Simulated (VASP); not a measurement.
# Rh (Fm-3m) in VASP: a series of runs

Runs on Rh. Level: PBE. Tasks: single point, relaxation of cell and atoms.

All numbers are computed with VASP 6.6.1; they aren't measurements. Logs are shortened: lines on timing, memory, paths and dates and some standing lists are left out, and cuts for length are marked.

## Step 1: The cell of the first run

The structure is cubic, space group Fm-3m (No. 225). Conventional cell: a = 4.000 Å, b = 4.000 Å, c = 4.000 Å, α = 90.00°, β = 90.00°, γ = 90.00°. Within 3.7 Å of Rh (site symmetry m-3m) lie 12 Rh at 2.83 Å.

## Step 2: Single point, PBE

File INCAR:

```
SYSTEM = Rh
  PREC = Accurate
  ENCUT = 500
  EDIFF = 1E-6
  ISMEAR = -1
  SIGMA = 1.0
  LREAL = .False.
  LASPH = .True.
  NELM = 120
  ALGO = Normal
  ISIF = 2
  LWAVE = .False.
  LCHARG = .False.
  GGA = PE
  NBANDS = 14
  GGA_COMPAT = .False.
```

File KPOINTS:

```
Automatic mesh
0
Gamma
  17 17 17
  0 0 0
```

File POSCAR:

```
Rh
1.0
    0.0000000000      1.9999751530      1.9999751530
    1.9999751530      0.0000000000      1.9999751530
    1.9999751530      1.9999751530      0.0000000000
Rh
1
Direct
    0.0000000000      0.0000000000      0.0000000000
```

Potentials or basis: VASP PAW PBE potentials, release 64 (Rh_pv).

On the command line:

```sh
cat potpaw_PBE.64/Rh_pv/POTCAR > POTCAR
mpirun -np 1 vasp_std > vasp.out
```

OUTCAR:

```text
SYSTEM = Rh
   PREC = Accurate
   ENCUT = 500
   EDIFF = 1E-6
   ISMEAR = -1
   LREAL = .False.
   LASPH = .True.
   NELM = 120
   ISIF = 2
   GGA = PE

 ion  position               nearest neighbor table
   1  0.000  0.000  0.000-

  LATTYP: Found a face centered cubic cell.
 ALAT       =     3.9999503060

  Lattice vectors:

 A1 = (   0.0000000000,   1.9999751530,   1.9999751530)
 A2 = (   1.9999751530,   0.0000000000,   1.9999751530)
 A3 = (   1.9999751530,   1.9999751530,   0.0000000000)

Analysis of symmetry for initial positions (statically):
=====================================================================
 Subroutine PRICEL returns:
 Original cell was already a primitive cell.

 Routine SETGRP: Setting up the symmetry group for a
 face centered cubic supercell.

 Subroutine GETGRP returns: Found 48 space group operations
 (whereof 48 operations were pure point group operations)
 out of a pool of 48 trial point group operations.

The static configuration has the point symmetry O_h .

Analysis of symmetry for dynamics (positions and initial velocities):
=====================================================================
 Subroutine PRICEL returns:
 Original cell was already a primitive cell.

 Routine SETGRP: Setting up the symmetry group for a
 face centered cubic supercell.

 Subroutine GETGRP returns: Found 48 space group operations
 (whereof 48 operations were pure point group operations)
 out of a pool of 48 trial point group operations.

The dynamic configuration has the point symmetry O_h .

 Subroutine INISYM returns: Found 48 space group operations
 (whereof 48 operations are pure point group operations),
 and found     1 'primitive' translations

----------------------------------------------------------------------------------------

                                     Primitive cell

  volume of cell :      15.9994

  direct lattice vectors                    reciprocal lattice vectors
     0.000000000  1.999975153  1.999975153    -0.250003106  0.250003106  0.250003106
     1.999975153  0.000000000  1.999975153     0.250003106 -0.250003106  0.250003106
     1.999975153  1.999975153  0.000000000     0.250003106  0.250003106 -0.250003106

  length of vectors
     2.828391986  2.828391986  2.828391986     0.433018081  0.433018081  0.433018081

  position of ions in fractional coordinates (direct lattice)
     0.000000000  0.000000000  0.000000000

  ion indices of the primitive-cell ions
   primitive index   ion index
                 1           1

----------------------------------------------------------------------------------------

 KPOINTS: Automatic mesh

Automatic generation of k-mesh.
 Grid dimensions read from file:
 generate k-points for:   17   17   17

 Generating k-lattice:

  Cartesian coordinates                     Fractional coordinates (reciprocal lattice)
    -0.014706065  0.014706065  0.014706065     0.058823529  0.000000000  0.000000000
     0.014706065 -0.014706065  0.014706065     0.000000000  0.058823529  0.000000000
     0.014706065  0.014706065 -0.014706065     0.000000000  0.000000000  0.058823529

  Length of vectors
     0.025471652  0.025471652  0.025471652

  Shift w.r.t. Gamma in fractional coordinates (k-lattice)
     0.000000000  0.000000000  0.000000000

 Subroutine IBZKPT returns following result:
 ===========================================

 Found    165 irreducible k-points:

 Following reciprocal coordinates:
            Coordinates               Weight
  0.000000  0.000000  0.000000      1.000000
  0.058824  0.000000  0.000000      8.000000
  0.117647  0.000000  0.000000      8.000000
  0.176471  0.000000  0.000000      8.000000
  0.235294  0.000000  0.000000      8.000000
  0.294118  0.000000  0.000000      8.000000
[... 16 lines left out ...]
 -0.176471  0.058824  0.000000     24.000000
 -0.117647  0.058824  0.000000     24.000000
 [... further k-points ...]
   k-points           NKPTS =    165   k-points in BZ     NKDIM =    165   number of bands    NBANDS=     14
   number of dos      NEDOS =    301   number of ions     NIONS =      1
   total plane-waves  NPLWV =  13824
   dimension x,y,z NGX =    24 NGY =   24 NGZ =   24
   dimension x,y,z NGXF=    48 NGYF=   48 NGZF=   48
   ions per type =               1
   NGX,Y,Z   is equivalent  to a cutoff of  14.11, 14.11, 14.11 a.u.
   NGXF,Y,Z  is equivalent  to a cutoff of  28.21, 28.21, 28.21 a.u.
 SYSTEM =  Rh
   PREC   = accura    normal or accurate (medium, high low for compatibility)
   ISTART =      0    job   : 0-new  1-cont  2-samecut
   ICHARG =      2    charge: 1-file 2-atom 10-const
   ISPIN  =      1    spin polarized calculation?
   LNONCOLLINEAR =      F non collinear calculations
   LSORBIT =      F    spin-orbit coupling
   LASPH  =      T    aspherical Exc in radial PAW
   ENCUT  =  500.0 eV  36.75 Ry    6.06 a.u.   5.16  5.16  5.16*2*pi/ulx,y,z
   NELM   =    120;   NELMIN=  2; NELMDL= -5     # of ELM steps
   EDIFF  = 0.1E-05   stopping-criterion for ELM
   LREAL  =      F    real-space projection
   EDIFFG = 0.1E-04   stopping-criterion for IOM
   NSW    =      0    number of steps for IOM
   IBRION =     -1    ionic relax: 0-MD 1-quasi-New 2-CG
   NFREE  =      0    steps in history (QN), initial steepest desc. (CG)
   ISIF   =      2    stress and relaxation
   ISYM   =      2    0-nonsym 1-usesym 2-fastsym
   POTIM  = 0.5000    time-step for ionic-motion
   TEBEG  =    0.0;   TEEND  =   0.0 temperature during run
   PSTRESS=    0.0 pullay stress
   NELECT =      15.0000    total number of electrons
   NUPDOWN=      -1.0000    fix difference up-down
   EMIN   =  10.00;   EMAX   =-10.00  energy-range for DOS
   EFERMI =   0.00;   METHOD = LEGACY
   ISMEAR =    -1;   SIGMA  =   1.00  broadening in eV -4-tet -1-fermi 0-gaus
   EFERMI_NEDOS =   21; number of points for ismear=-14 and -15
   IALGO  =     38    algorithm
   IMIX   =      4    mixing-type and parameters
     AMIX     =   0.40;   BMIX     =  1.00
     AMIX_MAG =   1.60;   BMIX_MAG =  1.00
  volume/ion in A,a.u.               =      16.00       107.97
  Fermi-wavevector in a.u.,A,eV,Ry     =   1.602276  3.027863 34.930078  2.567288
  Thomas-Fermi vector in A             =   2.699122
   LORBIT       =      0    0 simple, 1 ext, 2 COOP (PROOUT), +10 PAW based schemes
   GGA     = PE    functional components
   LHFCALC =     F    Hartree Fock is set to
   AEXX    =    0.0000 exact exchange contribution
   IVDW    =     0    specifies the selected vdW correction
   LEPSILON=     F    determine dielectric tensor
   LRPA    =     F    only Hartree local field effects (RPA)
 non-spin polarized calculation
  energy-cutoff  :      500.00
  volume of cell :       16.00
 maximum number of plane-waves:       419
 NGX is ok and might be reduce to    24

 number of electron      15.0000000 magnetization

 Free energy of the ion-electron system (eV)
  ---------------------------------------------------
  ext. energy  EPLUGINS =         0.00000000
  ---------------------------------------------------
  free energy    TOTEN  =        -9.32787050 eV

  energy without entropy =       -5.54730849  energy(sigma->0) =       -7.43758950

 E-fermi :   9.8295     XC(G=0): -13.0606

 val. band max:        9.8276725344   @ k =  -0.3529   0.3529   0.1765
 cond. band min:       9.8298115495   @ k =  -0.4706   0.1176   0.0588
 fundamental gap:      0.0021390151
 Fermi energy:         9.8294615953

 k-point     1 :       0.0000    0.0000    0.0000
  band No.  band energies     occupation
      1     -36.6009      2.00000
      2     -36.6009      2.00000
      3     -36.6009      2.00000
      4       2.4568      1.99874
      5       7.0222      1.88614
      6       7.0222      1.88614
      7       7.0222      1.88614
      8       8.6514      1.52920
      9       8.6514      1.52920
     10      25.3258      0.00000
     11      29.9262      0.00000
     12      29.9262      0.00000
     13      29.9262      0.00000
     14      30.5920      0.00000

 k-point     2 :       0.0588    0.0000    0.0000
  band No.  band energies     occupation
      1     -36.6158      2.00000
      2     -36.6030      2.00000
      3     -36.6030      2.00000
      4       2.5782      1.99858
      5       6.9740      1.89120
      6       7.0663      1.88131
      7       7.0663      1.88131
      8       8.6288      1.53727
      9       8.6288      1.53727
     10      25.4724      0.00000
     11      29.1591      0.00000
     12      30.0788      0.00000
     13      30.0788      0.00000
     14      30.5930      0.00000

 k-point     3 :       0.1176    0.0000    0.0000
  band No.  band energies     occupation
      1     -36.6584      2.00000
      2     -36.6090      2.00000
      3     -36.6090      2.00000
      4       2.9278      1.99799
      5       6.8546      1.90285
      6       7.1789      1.86809
      7       7.1789      1.86809
      8       8.5840      1.55303
      9       8.5840      1.55303
     10      25.8157      0.00000
     11      27.6297      0.00000
     12      30.5125      0.00000
     13      30.5125      0.00000
     14      30.5934      0.00000
[... 324 lines left out ...]
 k-point    23 :      -0.1765    0.0588    0.0000
  band No.  band energies     occupation
      1     -36.7511      2.00000
      2     -36.6359      2.00000
      3     -36.6174      2.00000
      4       3.7439      1.99546
      5       6.6422      1.92070
      6       7.3513      1.84519
      7       7.3776      1.84139
      8       8.3909      1.61647
      9       8.8637      1.44855
     10      25.0227      0.00000
     11      26.5552      0.00000
     12      30.2234      0.00000
     13      30.5933      0.00000
     14      32.2620      0.00000

 k-point    24 :      -0.1176    0.0588    0.0000
  band No.  band energies     occupation
      1     -36.6842      2.00000
      2     -36.6234      2.00000
      3     -36.6089      2.00000
      4       3.1887      1.99739
      5       6.7408      1.91284
      6       7.2590      1.85788
      7       7.2845      1.85447
      8       8.4137      1.60933
      9       8.7193      1.50433
     10      26.0032      0.00000
     11      27.0428      0.00000
     12      29.8883      0.00000
     13      30.5935      0.00000
     14      31.3206      0.00000

 [... further k-points ...]

------------------------ aborting loop because EDIFF is reached ----------------------------------------

  FORCE on cell =-STRESS in cart. coord.  units (eV):
  Direction    XX          YY          ZZ          XY          YZ          ZX
  --------------------------------------------------------------------------------------
  -------------------------------------------------------------------------------------
  Total        0.0082877      0.0082877      0.0082877      0.0000000      0.0000000      0.0000000
  in kB        0.8299259      0.8299259      0.8299259      0.0000000      0.0000000      0.0000000
  external PRESSURE =       0.8299259 kB  Pullay stress =       0.0000000 kB

 VOLUME and BASIS-vectors are now :
 -----------------------------------------------------------------------------
  energy-cutoff  :      500.00
  volume of cell :       16.00
      direct lattice vectors                 reciprocal lattice vectors
     0.000000000  1.999975153  1.999975153    -0.250003106  0.250003106  0.250003106
     1.999975153  0.000000000  1.999975153     0.250003106 -0.250003106  0.250003106
     1.999975153  1.999975153  0.000000000     0.250003106  0.250003106 -0.250003106

 POSITION                                       TOTAL-FORCE (eV/Angst)
 -----------------------------------------------------------------------------------
      0.00000      0.00000      0.00000         0.000000      0.000000      0.000000
 -----------------------------------------------------------------------------------
    total drift:                               -0.000000      0.000000     -0.000000

  FREE ENERGIE OF THE ION-ELECTRON SYSTEM (eV)
  ---------------------------------------------------
  free  energy   TOTEN  =        -9.3278705041 eV

  energy  without entropy=       -5.5473084891  energy(sigma->0) =       -7.43758950
```

Wall time 40 s (1 thread of Intel Xeon 8259CL, shared host); peak memory 0.16 GiB.

What came out:

- Free energy: -9.3279 eV
- Pressure: 0.1 GPa
- Band gap on the k mesh: zero (an odd number of electrons rules out a gap without spin polarisation)

Caveat: so wide a smearing shifts energies and pressures.

## Step 3: Relaxation of cell and atoms, PBE

This run uses another cell than the first one, of 13.78 Å³/atom.

File INCAR:

```
SYSTEM = Rh
PREC = Accurate ; ENCUT = 500
EDIFF = 1E-7 ; ISMEAR = -1
SIGMA = 1.0 ; LREAL = .False.
LASPH = .True. ; NELM = 120
ALGO = Normal ; ISIF = 3
LWAVE = .False. ; LCHARG = .False.
GGA = PE ; IBRION = 2
NSW = 80 ; EDIFFG = -0.005
GGA_COMPAT = .False. ; NELMIN = 4
```

KPOINTS is that of step 2.

File POSCAR:

```
Rh
1.0
    0.0000000000      1.9029861000      1.9029861000
    1.9029861000      0.0000000000      1.9029861000
    1.9029861000      1.9029861000      0.0000000000
Rh
1
Direct
    0.0000000000      0.0000000000      0.0000000000
```

Potentials or basis: VASP PAW PBE potentials, release 64 (Rh_pv).

On the command line:

```sh
cat potpaw_PBE.64/Rh_pv/POTCAR > POTCAR
mpirun -np 1 vasp_std > vasp.out
```

Run time: 4.8 min. Hardware: 1 thread of Intel Xeon 8259CL, shared host; peak memory 0.16 GiB.

Results (log left out):

| Quantity | Value |
| --- | --- |
| Free energy | -9.3266 eV |
| Relaxed volume | 15.99 Å³/atom |
| Relaxed cell | a = 2.828 Å, b = 2.828 Å, c = 2.828 Å, α = 60.00°, β = 60.00°, γ = 60.00° |
| Space group after relaxing (to 0.1 Å) | Fm-3m (No. 225) |
| Energy gained by relaxing | 181.4 meV/atom |
| Ionic steps | 19 |
| Pressure after relaxing | 0.0 GPa |
| Band gap on the k mesh | zero (an odd number of electrons rules out a gap without spin polarisation) |

Step by step:
| step | energy change (eV) | largest force (eV/Å) | pressure (GPa) | volume (Å³) |
| --- | --- | --- | --- | --- |
| 1 | 0.0000 | 0.0000 | 30.90 | 13.78 |
| 2 | 0.0653 | 0.0000 | -16.44 | 19.79 |
| 3 | -0.1810 | 0.0000 | -1.02 | 16.11 |
| 4 | -0.1814 | 0.0000 | -0.25 | 16.02 |
| 5 | -0.1814 | 0.0000 | 0.15 | 15.97 |
| 6 | -0.1814 | 0.0000 | 0.15 | 15.97 |
| 7 | -0.1814 | 0.0000 | 0.15 | 15.97 |
| 8 | -0.1814 | 0.0000 | 0.15 | 15.97 |
| 9 | -0.1814 | 0.0000 | 0.15 | 15.97 |
| 10 | -0.1814 | 0.0000 | 0.15 | 15.97 |
| 11 | -0.1814 | 0.0000 | 0.15 | 15.97 |
| 12 | -0.1814 | 0.0000 | 0.15 | 15.97 |
| 13 | -0.1814 | 0.0000 | 0.15 | 15.97 |
| 14 | -0.1814 | 0.0000 | 0.14 | 15.97 |
| 15 | -0.1814 | 0.0000 | 0.14 | 15.98 |
| 16 | -0.1814 | 0.0000 | 0.13 | 15.98 |
| 17 | -0.1814 | 0.0000 | 0.12 | 15.98 |
| 18 | -0.1814 | 0.0000 | 0.10 | 15.98 |
| 19 | -0.1814 | 0.0000 | 0.05 | 15.99 |

Final structure:
```xyz
1
Lattice="0.0000 1.9994 1.9994 1.9994 0.0000 1.9994 1.9994 1.9994 0.0000" Properties=species:S:1:pos:R:3 pbc="T T T"
Rh    0.0000    0.0000    0.0000
```

Levels at points of the mesh, in eV from the Fermi level:
```csv
k point,band 6,band 7,band 8,band 9,band 10,band 11
"(0.00, 0.00, 0.00)",-2.81,-2.81,-1.18,-1.18,15.50,20.10
```

Caveat: the volume moved by over 15 % at a fixed basis, so the end points are rough; so wide a smearing shifts energies and pressures.

## Step 4: Single point, PBE

File INCAR:

```
ALGO     = Normal         # electronic algorithm
EDIFF    = 1E-6           # SCF threshold, eV
ENCUT    = 500            # plane-wave cutoff, eV
GGA      = PE             # functional
GGA_COMPAT= F            
ISIF     = 2              # what is computed and relaxed
ISMEAR   = -1             # smearing method
LASPH    = T              # aspherical terms in the spheres
LCHARG   = F              # write CHGCAR
LREAL    = F              # projectors in reciprocal space
LWAVE    = F              # write WAVECAR
NBANDS   = 134            # bands
NELM     = 120            # most SCF steps
PREC     = Accurate       # precision mode
SIGMA    = 1.0            # smearing width, eV
```

File KPOINTS:

```
k-points
0
Gamma
  3 3 3
```

File POSCAR:

```
Rh
1.0
   -3.9999503060      3.9999503060      3.9999503060
    3.9999503060     -3.9999503060      3.9999503060
    3.9999503060      3.9999503060     -3.9999503060
Rh
16
Direct
    0.0000000000      0.0000000000      0.0000000000
    0.0000000000      0.2500000000      0.7500000000
    0.0000000000      0.5000000000      0.5000000000
    0.0000000000      0.7500000000      0.2500000000
    0.2500000000      0.0000000000      0.7500000000
    0.2500000000      0.2500000000      0.5000000000
    0.2500000000      0.5000000000      0.2500000000
    0.2500000000      0.7500000000      0.0000000000
    0.5000000000      0.0000000000      0.5000000000
    0.5000000000      0.2500000000      0.2500000000
    0.5000000000      0.5000000000      0.0000000000
    0.5000000000      0.7500000000      0.7500000000
    0.7500000000      0.0000000000      0.2500000000
    0.7500000000      0.2500000000      0.0000000000
    0.7500000000      0.5000000000      0.7500000000
    0.7500000000      0.7500000000      0.5000000000
```

On the command line:

```sh
cat potpaw_PBE.64/Rh_pv/POTCAR > POTCAR
mpirun -np 1 vasp_std > vasp.out
```

It took 7.1 min on 1 thread of Intel Xeon 8259CL, shared host; peak memory 0.42 GiB.

The run converged. Its results:

```yaml
Free_energy: -148.0533 eV
Pressure: -2.2 GPa
Band_gap_on_the_k_mesh: zero (filled and empty bands touch)
```

Levels at points of the mesh, in eV from the Fermi level:
```tsv
k point	band 123	band 124	band 125	band 126	band 127	band 128
(0.00, 0.00, 0.00)	-0.03	0.34	0.34	0.34	0.34	0.34
```

Caveat: the k points lie up to 0.37 Å⁻¹ apart; the highest band isn't always empty, so the run may have too few bands; so wide a smearing shifts energies and pressures.

## Step 5: The runs side by side

| task | cell | k mesh | gap on the mesh (eV) | pressure (GPa) |
| --- | --- | --- | --- | --- |
| single point | a = 2.828 Å, angles 60.0°, 1 atom, atomic positions A | 17 × 17 × 17 | none | 0.1 |
| relaxation of cell and atoms | relaxed from a = 2.691 Å, angles 60.0°, 1 atom, atomic positions A | 17 × 17 × 17 | none | 0.0 |
| single point | a = 6.928 Å, angles 109.5°, 16 atoms, atomic positions B | 3 × 3 × 3 | none | -2.2 |

Alike in all rows: level PBE; potentials or basis VASP PAW PBE potentials, release 64 (Rh_pv); no spin polarisation; cutoff (eV) 500; smearing fermi-dirac 1 eV.

Caveats: some runs use coarse meshes; so wide a smearing shifts energies and pressures; the volume moved by over 15 % at a fixed basis, so the end points are rough (at least some runs); the highest band isn't always empty, so the run may have too few bands (at least some runs).

Absolute energies hang on the potentials; compare differences alone.

Follow-up:

The output of one of the VASP runs behind these results (Rh, PBE, 3×3×3 mesh) holds a warning:

```
Your highest band is occupied at some k-points! Unless you are
performing a calculation for an insulator or semiconductor, without
unoccupied bands, you have included TOO FEW BANDS!! Please increase
the parameter NBANDS in file INCAR to ensure that the highest band
is unoccupied at all k-points. It is always recommended to include
a few unoccupied bands to accelerate the convergence of
molecular-dynamics runs (even for insulators or semiconductors),
since the presence of unoccupied bands improves wavefunction
prediction and helps to suppress 'band-crossings'.
```

With 134 bands the highest one wasn't always empty. A run without an empty band can't tell whether further states should be occupied, and if they should, its results are off.

The run was repeated with this line in the INCAR, and nothing else changed:

```
NBANDS = 188
```

The warning no longer appears.

|  | first run | second run |
| --- | --- | --- |
| energy per atom, σ → 0 (eV) | -7.5107 | -7.4382 |
| pressure (GPa) | -2.18 | 0.06 |

With the change the energy per atom rises by 0.0725 eV and the pressure rises by 2.24 GPa. As far as this setting goes, the second run's values are the better ones. The other settings and the input cell are as before, and weren't tested.

Both runs used VASP 6.6.1, the later one in a build with local bug fixes that don't change this comparison. The second took 115 s on one core of an Intel Xeon 6975P-C, on a shared host.
